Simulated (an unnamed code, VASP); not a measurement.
# Cross-check of Be2C between VASP and the unnamed code, part 2 of 2

Wanted: the spread between two codes on one cell, functional and k mesh. The cell is taken from a series of runs on this material, whose earlier steps may have relaxed, scaled, displaced or heated it; both programs get it as it stands.

VASP 6.6.1 and the unnamed code.

So far: The starting structure; the unnamed code: G0W0 gap, PBE; VASP: G0W0 gap, PBE.

### Step 3. VASP: G0W0 gap, PBE (continued)

Level of this step: G0W0 on PBE; plane waves and PAW (Be_sv_GW, C_GW) (VASP).

Numbers of over 12 decimals in the logs are rounded to 6 here.

Parts of OUTCAR (step 3):

```text
ion  position               nearest neighbor table
   1  0.250  0.250  0.250-   3 1.87   3 1.87   3 1.87   3 1.87
   2  0.750  0.750  0.750-   3 1.87   3 1.87   3 1.87   3 1.87
   3  0.000  0.000  0.000-   2 1.87   2 1.87   2 1.87   1 1.87   2 1.87   1 1.87   1 1.87   1 1.87

  LATTYP: Found a face centered cubic cell.
 ALAT       =     4.3300000000

 Subroutine GETGRP returns: Found 48 space group operations
 (whereof 48 operations were pure point group operations)

The static configuration has the point symmetry O_h .

 Found      8 irreducible k-points:

   k-points           NKPTS =      8   k-points in BZ     NKDIM =     64   number of bands    NBANDS=     30

   dimension x,y,z NGX =    24 NGY =   24 NGZ =   24
   dimension x,y,z NGXF=    48 NGYF=   48 NGZF=   48

   ENCUT  =  570.0 eV  41.89 Ry    6.47 a.u.   5.96  5.96  5.96*2*pi/ulx,y,z

   NELECT =      12.0000    total number of electrons

  energy-cutoff  :      570.00
  volume of cell :       20.30
      direct lattice vectors                 reciprocal lattice vectors
     0.000000000  2.165000000  2.165000000    -0.230946882  0.230946882  0.230946882
     2.165000000  0.000000000  2.165000000     0.230946882 -0.230946882  0.230946882
     2.165000000  2.165000000  0.000000000     0.230946882  0.230946882 -0.230946882

 k-points in reciprocal lattice and weights: Automatic mesh
   0.00000000  0.00000000  0.00000000       0.016
   0.25000000  0.00000000  0.00000000       0.125
   0.50000000  0.00000000  0.00000000       0.063
   0.25000000  0.25000000  0.00000000       0.094
   0.50000000  0.25000000  0.00000000       0.375
  -0.25000000  0.25000000  0.00000000       0.188
   0.50000000  0.50000000  0.00000000       0.047
  -0.25000000  0.50000000  0.25000000       0.094

 E-fermi :   7.8535

 QP shifts <psi_nk| G(iteration)W_0 |psi_nk>: iteration 1
 for sc-GW calculations column KS-energies equals QP-energies in previous step
 and V_xc(KS)=  KS-energies - (<T + V_ion + V_H > + <T+V_H+V_ion>^1  + <V_x>^1)
 k-point   1 :       0.0000    0.0000    0.0000
  band No.  KS-energies  QP-energies   sigma(KS)   V_xc(KS)     V^pw_x(r,r')   Z            occupation Imag(sigma)
    ...
      3      -7.7344      -8.8223     -14.8843     -13.4551     -22.1864       0.7612       2.0000       1.7605
      4       7.2877       7.2475     -14.9314     -14.8811     -17.1474       0.7990       2.0000       0.2254
      5       7.2877       7.2475     -14.9314     -14.8811     -17.1474       0.7990       2.0000       0.2254
      6       7.2877       7.2475     -14.9314     -14.8811     -17.1474       0.7990       2.0000       0.2254
      7      11.3681      12.3843     -10.5160     -11.7643      -6.5229       0.8140       0.0000      -0.2731
      8      11.3681      12.3843     -10.5160     -11.7643      -6.5229       0.8140       0.0000      -0.2731
      9      11.3681      12.3843     -10.5160     -11.7643      -6.5229       0.8140       0.0000      -0.2731
     10      14.0296      15.0516     -11.7655     -13.0691      -6.6903       0.7840       0.0000      -0.4213
    ...

 k-point   2 :       0.2500    0.0000    0.0000
  band No.  KS-energies  QP-energies   sigma(KS)   V_xc(KS)     V^pw_x(r,r')   Z            occupation Imag(sigma)
    ...
      3      -6.7599      -7.7607     -14.8624     -13.5406     -21.8939       0.7572       2.0000       1.5845
      4       2.4438       1.9292     -13.9585     -13.2993     -17.3018       0.7806       2.0000       0.4008
      5       6.1122       5.9535     -14.4797     -14.2804     -16.8732       0.7964       2.0000       0.2502
      6       6.1122       5.9535     -14.4797     -14.2804     -16.8732       0.7964       2.0000       0.2502
      7      12.7287      13.8050     -10.6474     -11.9762      -6.3907       0.8099       0.0000      -0.3075
      8      12.7287      13.8050     -10.6474     -11.9762      -6.3907       0.8099       0.0000      -0.3075
      9      13.4443      14.5023     -11.6179     -12.9449      -6.9929       0.7973       0.0000      -0.3570
     10      15.8879      17.1323     -11.3103     -12.8951      -6.0789       0.7853       0.0000      -0.4787
    ...

 k-point   3 :       0.5000    0.0000    0.0000
  band No.  KS-energies  QP-energies   sigma(KS)   V_xc(KS)     V^pw_x(r,r')   Z            occupation Imag(sigma)
    ...
      3      -4.8911      -5.7184     -15.1715     -14.0701     -21.7832       0.7512       2.0000       1.3078
      4      -1.4484      -2.2772     -13.5311     -12.4470     -18.0944       0.7645       2.0000       0.6911
      5       5.4458       5.2062     -14.4883     -14.1861     -17.1402       0.7930       2.0000       0.2770
      6       5.4458       5.2062     -14.4883     -14.1861     -17.1402       0.7930       2.0000       0.2770
      7      12.2510      13.2154     -10.1646     -11.3491      -5.9328       0.8142       0.0000      -0.2992
      8      12.2510      13.2154     -10.1646     -11.3491      -5.9328       0.8142       0.0000      -0.2992
      9      14.2901      15.3425     -12.1127     -13.4433      -7.2258       0.7909       0.0000      -0.3945
     10      17.0870      18.2288     -10.6727     -12.1280      -5.1047       0.7846       0.0000      -0.5693
    ...

 k-point   4 :       0.2500    0.2500    0.0000
  band No.  KS-energies  QP-energies   sigma(KS)   V_xc(KS)     V^pw_x(r,r')   Z            occupation Imag(sigma)
    ...
      3      -6.4598      -7.4295     -14.8371     -13.5558     -21.7793       0.7568       2.0000       1.5325
      4       4.1348       3.7386     -14.7191     -14.2150     -17.7201       0.7858       2.0000       0.3272
      5       4.1574       3.8094     -13.9342     -13.4938     -16.7665       0.7901       2.0000       0.3136
      6       4.1574       3.8094     -13.9342     -13.4938     -16.7665       0.7901       2.0000       0.3136
      7      11.3764      12.1750     -10.1501     -11.1355      -5.8507       0.8104       0.0000      -0.3100
      8      12.1576      13.1142     -10.9455     -12.1244      -6.7221       0.8114       0.0000      -0.2999
      9      15.7263      17.0901     -11.4489     -13.1675      -6.5492       0.7936       0.0000      -0.4190
     10      15.7263      17.0901     -11.4489     -13.1675      -6.5492       0.7936       0.0000      -0.4190
    ...

[... 4 further parts left out ...]
```

### Step 4. Side by side

Known differences besides the potentials themselves: fixed occupations in the unnamed code, narrow Gaussian smearing in VASP; the cutoff is 1034.03 eV in the unnamed code and 570 eV in VASP; VASP leaves aspherical gradient terms in its spheres out (LASPH is not set), the unnamed code keeps them; the unnamed code integrates over frequency by contour deformation, VASP on a grid of NOMEGA points; the unnamed code's G0W0 levels solve the quasiparticle equation, VASP's are linearised; the unnamed code's log warns that its cutoff lies below the recommended one. Total energies have different zeros and are not compared.

Both answers:

| quantity | unnamed code | VASP | difference |
| --- | --- | --- | --- |
| G0W0 gap on the mesh (eV) | 1.66 | 1.79 | -0.13 |
| Kohn-Sham gap under it (eV) | 1.15 | 1.13 | +0.02 |

VASP's log warns that its frequency grid doesn't suit quasiparticle energies on this mesh.

### Step 5. What came out

* difference in G0W0 gap on the mesh (G0W0 gap, PBE): -0.13 eV

What this shows: The difference in G0W0 gap on the mesh is -0.13 eV (G0W0 gap, PBE). How closely two codes agree says nothing of how well the functional describes the real material.

Measured cost of the runs behind these results (G0W0, PBE, Be2C, 3 atoms, k-mesh 4×4×4, screening cutoff 141.5 eV), on shared hosts:

| program | cutoff | bands | empty bands | frequencies | hardware | wall time |
| --- | --- | --- | --- | --- | --- | --- |
| VASP | 570 eV | 30 | – | – | 1 × NVIDIA H100 80GB HBM3 (shared with other runs) with 1 MPI rank × 3 threads of AMD EPYC 7R13 (Zen 3) | not given |
| unnamed code | 1034 eV | – | 24 | contour deformation | 1 thread of Arm Neoverse V1 | 2.3 s |

Each time is that of one step. Some steps read the files of earlier runs, which need not all be listed here.

### Correction: the frequency grid was too coarse

The log of VASP's G0W0 run flags a fault:

```text
 -----------------------------------------------------------------------------
|                                                                             |
|           W    W    AA    RRRRR   N    N  II  N    N   GGGG   !!!           |
|           W    W   A  A   R    R  NN   N  II  NN   N  G    G  !!!           |
|           W    W  A    A  R    R  N N  N  II  N N  N  G       !!!           |
|           W WW W  AAAAAA  RRRRR   N  N N  II  N  N N  G  GGG   !            |
|           WW  WW  A    A  R   R   N   NN  II  N   NN  G    G                |
|           W    W  A    A  R    R  N    N  II  N    N   GGGG   !!!           |
|                                                                             |
|     Automatic setting of frequency mesh for GW failed. Frequency mesh       |
|     properly not suitable for determining QP energies. Consider             |
|     increasing number of kpoints.                                           |
|                                                                             |
 -----------------------------------------------------------------------------
```

With NOMEGA = 64 and the range left to VASP, the grid reaches 236 eV, and near 10 eV its points lie 0.99 eV apart. Its first step, 1.07 eV, is too large beside a starting gap of 1.13 eV. The warning suggests more k points, but the grid itself can be refined on the same mesh. A coarse grid also brings a wide broadening, because the default CSHIFT goes as OMEGAMAX/NOMEGA, and that shifts the quasiparticle levels.

The rerun takes more frequencies, sets the end of the grid's dense part (OMEGAMAX), and fixes CSHIFT so that grid and broadening can be tested one at a time. After a fresh ground state and empty bands, the GW step runs with these changes:

```diff
-NOMEGA = 64
+NOMEGA = 384
+MAXMEM = 1400
+OMEGAMAX = 30
+CSHIFT = 0.2
```

MAXMEM only caps each rank's memory. Started by `mpirun -np 6 vasp_std`, it gives these band edges in OUTCAR:

```text
 k-point   1 :       0.0000    0.0000    0.0000
  band No.  KS-energies  QP-energies   sigma(KS)   V_xc(KS)     V^pw_x(r,r')   Z            occupation Imag(sigma)
    ...
      6       7.2877       7.2808     -14.8898     -14.8811     -17.1474       0.7968       2.0000       0.0252
    ...
 k-point   7 :       0.5000    0.5000    0.0000
  band No.  KS-energies  QP-energies   sigma(KS)   V_xc(KS)     V^pw_x(r,r')   Z            occupation Imag(sigma)
    ...
      7       8.4192       8.9532     -10.4207     -11.0742      -6.6491       0.8170       0.0000      -0.0301
```

All runs of the test:

| run | NOMEGA | OMEGAMAX (eV) | CSHIFT (eV) | spacing near 10 eV (eV) | grid warning | gap (eV) |
| --- | --- | --- | --- | --- | --- | --- |
| first run | 64 | default | default | 0.99 | yes | 1.790 |
| the same again | 64 | default | default | 0.99 | yes | 1.790 |
| test | 192 | 30 | 0.4 | 0.30 | no | 1.680 |
| test | 192 | 30 | 0.2 | 0.30 | no | 1.673 |
| rerun | 384 | 30 | 0.2 | 0.15 | no | 1.672 |

Doubling the grid from 192 to 384 points moves the gap by 1 meV, and the warning is gone. Halving the broadening from 0.4 to 0.2 eV moves it by 7 meV. That leaves about 0.02 eV of doubt from the frequency integration. The first run was on 1 × NVIDIA H100 80GB HBM3 (shared with other runs) with 1 MPI rank × 3 threads of AMD EPYC 7R13 (Zen 3), shared host. The new runs used another build of VASP 6.6.1, on 6 MPI ranks of AMD EPYC (Zen 3) in a virtual machine, shared host.

The quasiparticle gap on this mesh is 1.67 eV, not 1.79 eV: the first grid put it 0.12 eV (7 %) too high. The GW correction to the starting gap is +0.54 eV in place of +0.66 eV. The smallest direct gap goes from 5.14 to 5.02 eV. Anything else that rests on VASP's first quasiparticle levels still carries the first grid's error. The reruns keep the bands, response cutoff and k mesh of the first, so they say nothing about convergence in those.

Beside the unnamed code, whose run is unchanged:

| quantity (eV) | unnamed code | VASP, first | VASP, rerun | difference, first | difference, rerun |
| --- | --- | --- | --- | --- | --- |
| G0W0 gap | 1.66 | 1.79 | 1.67 | -0.13 | -0.01 |

The two programs' G0W0 gaps were 0.13 eV apart, and now are 0.01 eV apart. Most of the first difference came from VASP's frequency grid.

[Lines on the potential files, build, host, timing and source positions are cut from VASP's logs without a mark.]

[Logs are printed without paths, hosts, clocks, repeated set-up lines and the standing remarks that a program may print on its own settings, such as how far it seeks lower states.]

[Hosts, paths, dates, database ids (printed as entryN), source tags and the programs' standing remarks are cut or masked in the printed files.]

[VASP runs that did not converge can be left out without a line of their own.]
